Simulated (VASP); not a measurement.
# SrTe (Pm-3m) in VASP: G0W0 quasiparticle levels with PBE

Aim: the G0W0 quasiparticle levels of SrTe with PBE.

All numbers are computed with VASP 6.6.1; they aren't measurements. Logs are shortened: lines on timing, memory, paths and dates and some standing lists are left out, and cuts for length are marked.

## (1) The cell of the first run

Symmetry: Pm-3m, No. 221, cubic system. Conventional cell: a = 4.079 Å, b = 4.079 Å, c = 4.079 Å, α = 90.00°, β = 90.00°, γ = 90.00°. Within 4.6 Å of Sr (site symmetry m-3m) lie 8 Te at 3.53 Å and 6 Sr at 4.08 Å. Within 4.6 Å of Te (site symmetry m-3m) lie 8 Sr at 3.53 Å and 6 Te at 4.08 Å.

## (2) G0W0 quasiparticle levels, PBE

Contents of POSCAR:

```
SrTe
1.0
    4.0789690153      0.0000000000      0.0000000000
    0.0000000000      4.0789690153      0.0000000000
    0.0000000000      0.0000000000      4.0789690153
Sr Te
1 1
Direct
    0.0000000000      0.0000000000      0.0000000000
    0.5000000000      0.5000000000      0.5000000000
```

Contents of INCAR.step1:

```
ALGO     = Normal         # electronic algorithm
EDIFF    = 1E-8           # SCF threshold, eV
ENCUT    = 500            # plane-wave cutoff, eV
GGA      = PE             # functional
ISMEAR   = 0              # smearing method
LASPH    = True           # aspherical terms in the spheres
LCHARG   = False          # write CHGCAR
LREAL    = False          # projectors in reciprocal space
LWAVE    = True           # write WAVECAR
NELM     = 100            # most SCF steps
PREC     = Accurate       # precision mode
SIGMA    = 0.01           # smearing width, eV
```

Contents of INCAR.step2:

```
ALGO     = Exact          # electronic algorithm
EDIFF    = 1E-8           # SCF threshold, eV
ENCUT    = 500            # plane-wave cutoff, eV
GGA      = PE             # functional
ISMEAR   = 0              # smearing method
ISTART   = 1            
LASPH    = True           # aspherical terms in the spheres
LCHARG   = False          # write CHGCAR
LOPTICS  = True           # frequency-dependent dielectric function
LREAL    = False          # projectors in reciprocal space
LWAVE    = True           # write WAVECAR
NBANDS   = 291            # bands
NELM     = 1              # most SCF steps
PREC     = Accurate       # precision mode
SIGMA    = 0.01           # smearing width, eV
```

Contents of INCAR.step3:

```
ALGO     = EVGW0          # electronic algorithm
EDIFF    = 1E-8           # SCF threshold, eV
ENCUT    = 500            # plane-wave cutoff, eV
ENCUTGW  = 150.0          # cutoff of the response function
GGA      = PE             # functional
ISMEAR   = 0              # smearing method
ISTART   = 1            
LASPH    = True           # aspherical terms in the spheres
LCHARG   = False          # write CHGCAR
LREAL    = False          # projectors in reciprocal space
LWAVE    = False          # write WAVECAR
NBANDS   = 291            # bands
NBANDSGW = 16           
NELMGW   = 1            
NOMEGA   = 48             # frequency points
PREC     = Accurate       # precision mode
PRECFOCK = Fast         
SIGMA    = 0.01           # smearing width, eV
```

Contents of KPOINTS:

```
k-points
0
Gamma
  4 4 4
```

Potentials or basis: VASP PAW PBE potentials, release 64 (Sr_sv_GW, Te_GW).

Started as:

```bash
> cat potpaw_PBE.64/Sr_sv_GW/POTCAR potpaw_PBE.64/Te_GW/POTCAR > POTCAR
> cp INCAR.step1 INCAR
> mpirun -np 1 vasp_std > vasp.out
> cp INCAR.step2 INCAR
> mpirun -np 1 vasp_std > vasp.out
> cp INCAR.step3 INCAR
> mpirun -np 1 vasp_std > vasp.out
```

OUTCAR:

```text
EDIFF = 1E-8
   ENCUT = 500
   ENCUTGW = 150.0
   GGA = PE
   ISMEAR = 0
   ISTART = 1
   LASPH = True
   LREAL = False
   NELMGW = 1
   PREC = Accurate
   PRECFOCK = Fast

 ion  position               nearest neighbor table
   1  0.000  0.000  0.000-   2 3.53   2 3.53   2 3.53   2 3.53   2 3.53   2 3.53   2 3.53   2 3.53

   2  0.500  0.500  0.500-   1 3.53   1 3.53   1 3.53   1 3.53   1 3.53   1 3.53   1 3.53   1 3.53

  LATTYP: Found a simple cubic cell.
 ALAT       =     4.0789690153

  Lattice vectors:

 A1 = (   4.0789690153,   0.0000000000,   0.0000000000)
 A2 = (   0.0000000000,   4.0789690153,   0.0000000000)
 A3 = (   0.0000000000,   0.0000000000,   4.0789690153)

Analysis of symmetry for initial positions (statically):
=====================================================================
 Subroutine PRICEL returns:
 Original cell was already a primitive cell.

 Routine SETGRP: Setting up the symmetry group for a
 simple cubic supercell.

 Subroutine GETGRP returns: Found 48 space group operations
 (whereof 48 operations were pure point group operations)
 out of a pool of 48 trial point group operations.

The static configuration has the point symmetry O_h .

Analysis of symmetry for dynamics (positions and initial velocities):
=====================================================================
 Subroutine PRICEL returns:
 Original cell was already a primitive cell.

 Routine SETGRP: Setting up the symmetry group for a
 simple cubic supercell.

 Subroutine GETGRP returns: Found 48 space group operations
 (whereof 48 operations were pure point group operations)
 out of a pool of 48 trial point group operations.

The dynamic configuration has the point symmetry O_h .

 Subroutine INISYM returns: Found 48 space group operations
 (whereof 48 operations are pure point group operations),
 and found     1 'primitive' translations

----------------------------------------------------------------------------------------

                                     Primitive cell

  volume of cell :      67.8658

  direct lattice vectors                    reciprocal lattice vectors
     4.078969015  0.000000000  0.000000000     0.245159989  0.000000000  0.000000000
     0.000000000  4.078969015  0.000000000     0.000000000  0.245159989  0.000000000
     0.000000000  0.000000000  4.078969015     0.000000000  0.000000000  0.245159989

  length of vectors
     4.078969015  4.078969015  4.078969015     0.245159989  0.245159989  0.245159989

  position of ions in fractional coordinates (direct lattice)
     0.000000000  0.000000000  0.000000000
     0.500000000  0.500000000  0.500000000

  ion indices of the primitive-cell ions
   primitive index   ion index
                 1           1
                 2           2

----------------------------------------------------------------------------------------

 KPOINTS: k-points

Automatic generation of k-mesh.
 Grid dimensions read from file:
 generate k-points for:    4    4    4

 Generating k-lattice:

  Cartesian coordinates                     Fractional coordinates (reciprocal lattice)
     0.061289997  0.000000000  0.000000000     0.250000000  0.000000000  0.000000000
     0.000000000  0.061289997  0.000000000     0.000000000  0.250000000  0.000000000
     0.000000000  0.000000000  0.061289997     0.000000000  0.000000000  0.250000000

  Length of vectors
     0.061289997  0.061289997  0.061289997

  Shift w.r.t. Gamma in fractional coordinates (k-lattice)
     0.000000000  0.000000000  0.000000000

 Subroutine IBZKPT returns following result:
 ===========================================

 Found     10 irreducible k-points:

 Following reciprocal coordinates:
            Coordinates               Weight
  0.000000  0.000000  0.000000      1.000000
  0.250000  0.000000  0.000000      6.000000
  0.500000  0.000000  0.000000      3.000000
  0.250000  0.250000  0.000000     12.000000
  0.500000  0.250000  0.000000     12.000000
  0.500000  0.500000  0.000000      3.000000
  0.250000  0.250000  0.250000      8.000000
  0.500000  0.250000  0.250000     12.000000
  0.500000  0.500000  0.250000      6.000000
  0.500000  0.500000  0.500000      1.000000
   k-points           NKPTS =     10   k-points in BZ     NKDIM =     64   number of bands    NBANDS=    291
   number of dos      NEDOS =    301   number of ions     NIONS =      2
   total plane-waves  NPLWV =  27000
   dimension x,y,z NGX =    30 NGY =   30 NGZ =   30
   dimension x,y,z NGXF=    60 NGYF=   60 NGZF=   60
   ions per type =               1   1
   NGX,Y,Z   is equivalent  to a cutoff of  12.23, 12.23, 12.23 a.u.
   NGXF,Y,Z  is equivalent  to a cutoff of  24.45, 24.45, 24.45 a.u.
 SYSTEM =  unknown system
   PREC   = accura    normal or accurate (medium, high low for compatibility)
   ISTART =      1    job   : 0-new  1-cont  2-samecut
   ICHARG =      0    charge: 1-file 2-atom 10-const
   ISPIN  =      1    spin polarized calculation?
   LNONCOLLINEAR =      F non collinear calculations
   LSORBIT =      F    spin-orbit coupling
   LASPH  =      T    aspherical Exc in radial PAW
   ENCUT  =  500.0 eV  36.75 Ry    6.06 a.u.   7.44  7.44  7.44*2*pi/ulx,y,z
   NELM   =     60;   NELMIN=  2; NELMDL=  0     # of ELM steps
   EDIFF  = 0.1E-07   stopping-criterion for ELM
   LREAL  =      F    real-space projection
   EDIFFG = 0.1E-06   stopping-criterion for IOM
   NSW    =      0    number of steps for IOM
   IBRION =     -1    ionic relax: 0-MD 1-quasi-New 2-CG
   NFREE  =      0    steps in history (QN), initial steepest desc. (CG)
   ISIF   =      0    stress and relaxation
   ISYM   =      3    0-nonsym 1-usesym 2-fastsym
   POTIM  = 0.5000    time-step for ionic-motion
   TEBEG  =    0.0;   TEEND  =   0.0 temperature during run
   PSTRESS=    0.0 pullay stress
   NELECT =      16.0000    total number of electrons
   NUPDOWN=      -1.0000    fix difference up-down
   EMIN   =  10.00;   EMAX   =-10.00  energy-range for DOS
   EFERMI =   0.00;   METHOD = LEGACY
   ISMEAR =     0;   SIGMA  =   0.01  broadening in eV -4-tet -1-fermi 0-gaus
   EFERMI_NEDOS =   21; number of points for ismear=-14 and -15
   IALGO  =     38    algorithm
   IMIX   =      4    mixing-type and parameters
     AMIX     =   0.40;   BMIX     =  1.00
     AMIX_MAG =   1.60;   BMIX_MAG =  1.00
  volume/ion in A,a.u.               =      33.93       228.99
  Fermi-wavevector in a.u.,A,eV,Ry     =   1.011341  1.911158 13.916192  1.022811
  Thomas-Fermi vector in A             =   2.144385
   LORBIT       =      0    0 simple, 1 ext, 2 COOP (PROOUT), +10 PAW based schemes
   GGA     = PE    functional components
   LHFCALC =     T    Hartree Fock is set to
   PRECFOCK=fast      Normal, Fast or Accurate (Low or Medium for compatibility)
   ENCUT4O =  -1.0   cutoff for four orbital integrals eV
   NKREDX  =     1    reduce k-point grid by
   NKREDY  =     1    reduce k-point grid by
   NKREDZ  =     1    reduce k-point grid by
   AEXX    =    1.0000 exact exchange contribution
   HFSCREEN=    0.0000 screening length (either q_TF or 0.3 A-1)
   HFSCREENC=   0.0000 screening length for correlation (either q_TF or 0.3 A-1)
   ENCUTFOCK=  -1.0 apply spherical cutoff to Coloumb kernel
   IVDW    =     0    specifies the selected vdW correction
   LEPSILON=     F    determine dielectric tensor
   LRPA    =     F    only Hartree local field effects (RPA)
   LRPAFORCE           =     F    calculate RPA forces
   ENCUTGW             = 150.0    cutoff for response function in eV
   ENCUTGWSOFT         = 120.0    soft cutoff for Coulomb kernel in GW response function in eV
   ENCUTLF             =  -1.0    cutoff for local field effects
   NELMGW              =     1    number of iterations in solving QP/BSE equation
   NELMHF              =     1    number of iterations in the inner HF iteration
   NKREDLFX            =     1    NKREDLFY  =   1   NKREDLFZ  =   1
 non-spin polarized calculation
 Gauss-broadening in eV      SIGMA  =   0.01
  energy-cutoff  :      500.00
  volume of cell :       67.87
 maximum number of plane-waves:      1750
 NGX is ok and might be reduce to    30
  NGX = 16; NGY = 16; NGZ = 16
   NGX = 15   NGY = 15   NGZ = 15
 maximum number of plane-waves:       300

 QP shifts <psi_nk| G(iteration)W_0 |psi_nk>: iteration 1
 for sc-GW calculations column KS-energies equals QP-energies in previous step
 and V_xc(KS)=  KS-energies - (<T + V_ion + V_H > + <T+V_H+V_ion>^1  + <V_x>^1)

 k-point   1 :       0.0000    0.0000    0.0000
  band No.  KS-energies  QP-energies   sigma(KS)   V_xc(KS)     V^pw_x(r,r')   Z            occupation Imag(sigma)

      1     -30.6502     -31.6058     -19.1170     -17.4619     -28.9396       0.5774       2.0000       1.1483
      2     -12.5736     -14.2350     -18.9588     -16.6143     -23.0554       0.7087       2.0000       0.4035
      3     -12.5736     -14.2350     -18.9588     -16.6143     -23.0554       0.7087       2.0000       0.4035
      4     -12.5736     -14.2350     -18.9588     -16.6143     -23.0554       0.7087       2.0000       0.4035
      5      -5.6939      -6.5313     -12.0267     -10.8198     -17.1374       0.6939       2.0000       1.2587
      6       4.6452       3.8238     -11.5565     -10.4750     -12.6422       0.7595       2.0000       0.1583
[... 8 lines left out ...]
     15      13.8690      14.3880      -9.3427     -10.0233      -4.2773       0.7625       0.0000      -0.4722
     16      13.8690      14.3880      -9.3427     -10.0233      -4.2773       0.7625       0.0000      -0.4722

 k-point   2 :       0.2500    0.0000    0.0000
  band No.  KS-energies  QP-energies   sigma(KS)   V_xc(KS)     V^pw_x(r,r')   Z            occupation Imag(sigma)

      1     -30.6457     -31.6029     -19.1221     -17.4674     -28.9431       0.5785       2.0000       1.1477
      2     -12.6768     -14.3159     -18.7739     -16.4448     -22.9415       0.7037       2.0000       0.4410
      3     -12.5636     -14.2237     -18.9695     -16.6297     -23.0614       0.7095       2.0000       0.3990
      4     -12.5636     -14.2237     -18.9695     -16.6297     -23.0614       0.7095       2.0000       0.3990
      5      -5.3766      -6.1965     -12.2553     -11.0745     -17.2086       0.6944       2.0000       1.1792
      6       2.3765       1.5344     -10.5702      -9.4373     -12.1390       0.7434       2.0000       0.2354
[... 8 lines left out ...]
     15      11.7262      11.9471      -8.2559      -8.5427      -3.6594       0.7702       0.0000      -0.3324
     16      14.3284      14.6778      -9.1116      -9.5658      -3.9389       0.7692       0.0000      -0.5815

 k-point   3 :       0.5000    0.0000    0.0000
  band No.  KS-energies  QP-energies   sigma(KS)   V_xc(KS)     V^pw_x(r,r')   Z            occupation Imag(sigma)

      1     -30.6411     -31.6012     -19.1273     -17.4730     -28.9466       0.5803       2.0000       1.1471
      2     -12.7763     -14.3966     -18.6030     -16.2895     -22.8390       0.7004       2.0000       0.4778
      3     -12.5536     -14.2128     -18.9798     -16.6453     -23.0661       0.7107       2.0000       0.3944
      4     -12.5536     -14.2128     -18.9798     -16.6453     -23.0661       0.7107       2.0000       0.3944
      5      -5.0048      -5.7954     -12.5409     -11.4015     -17.3166       0.6939       2.0000       1.0901
      6       1.0719       0.1596     -10.2989      -9.0501     -12.4819       0.7306       2.0000       0.3498
[... 114 lines left out ...]
      1     -30.6280     -31.5986     -19.1465     -17.4884     -28.9562       0.5854       2.0000       1.1466
      2     -12.7124     -14.3615     -18.7625     -16.4213     -22.8988       0.7043       2.0000       0.4190
      3     -12.7124     -14.3615     -18.7625     -16.4213     -22.8988       0.7043       2.0000       0.4190
      4     -12.6187     -14.2717     -18.8865     -16.5555     -22.9875       0.7091       2.0000       0.3973
      5      -4.5876      -5.3296     -12.4550     -11.3882     -17.1361       0.6956       2.0000       1.0490
      6       2.2338       1.3427     -10.9100      -9.7039     -12.7302       0.7388       2.0000       0.2546
[... 8 lines left out ...]
     15      12.4950      13.0135     -10.0321     -10.7175      -4.7927       0.7565       0.0000      -0.5054
     16      12.4950      13.0135     -10.0321     -10.7175      -4.7927       0.7565       0.0000      -0.5054

 k-point  10 :       0.5000    0.5000    0.5000
  band No.  KS-energies  QP-energies   sigma(KS)   V_xc(KS)     V^pw_x(r,r')   Z            occupation Imag(sigma)

      1     -30.6238     -31.5957     -19.1529     -17.4933     -28.9595       0.5857       2.0000       1.1457
      2     -12.6972     -14.3355     -18.7760     -16.4484     -22.9004       0.7039       2.0000       0.4051
      3     -12.6972     -14.3355     -18.7760     -16.4484     -22.9004       0.7039       2.0000       0.4051
      4     -12.6972     -14.3355     -18.7760     -16.4484     -22.9004       0.7039       2.0000       0.4051
      5      -4.3193      -5.0371     -12.5866     -11.5536     -17.1513       0.6948       2.0000       0.9944
      6       2.0818       1.2090     -10.7559      -9.5706     -12.5846       0.7363       2.0000       0.2636
[... 8 lines left out ...]
     15      11.8083      12.6110     -11.3428     -12.4341      -6.1124       0.7356       0.0000      -0.3875
     16      11.8083      12.6110     -11.3428     -12.4341      -6.1124       0.7356       0.0000      -0.3875
```

Wall time 15 min (1 thread of AMD EPYC 7R13, shared host); peak memory 0.93 GiB.

Results:

| Property | Result |
| --- | --- |
| Band gap on the k mesh, mean-field level | 0.44 eV, direct |
| Quasiparticle gap | 1.37 eV |
| Least direct quasiparticle gap | 1.37 eV |

Caveat: screening cutoff and mesh are small and nothing is extrapolated, so the quasiparticle values aren't converged; spin-orbit coupling is left out, which moves the levels of the heavy elements.

Refining the calculation:

There is a warning in the output of the VASP run above:

```
Automatic setting of frequency mesh for GW failed. Frequency mesh
properly not suitable for determining QP energies. Consider
increasing number of kpoints.
```

The frequency grid, with NOMEGA = 48 and OMEGAMAX left to VASP, is too coarse for a Kohn–Sham gap of 0.44 eV. The warning speaks of k-points, but it appears when OMEGAMAX/NOMEGA is more than about half the Kohn–Sham gap, and a denser frequency grid ends it on the same k mesh.

The run was repeated with these lines in the INCAR, and nothing else changed:

```
NOMEGA = 160
OMEGAMAX = 30
```

The warning no longer appears. A third run, with NOMEGA = 256, tests whether that is enough.

|  | first run | second run | third run |
| --- | --- | --- | --- |
| quasiparticle gap (eV) | 1.37 | 1.29 | 1.28 |

The coarse grid made the gap 0.08 eV wider than the second run's. Refining further moves it by only 0.01 eV, so about 1.28 eV is the value to keep from these settings. The k mesh, the bands and the response cutoff are unchanged, so this says nothing about their convergence.

All runs used VASP 6.6.1, the later ones in a build with local bug fixes that don't change this comparison. The second took 6.4 min on one core of an Intel Xeon 6975P-C, on a shared host.
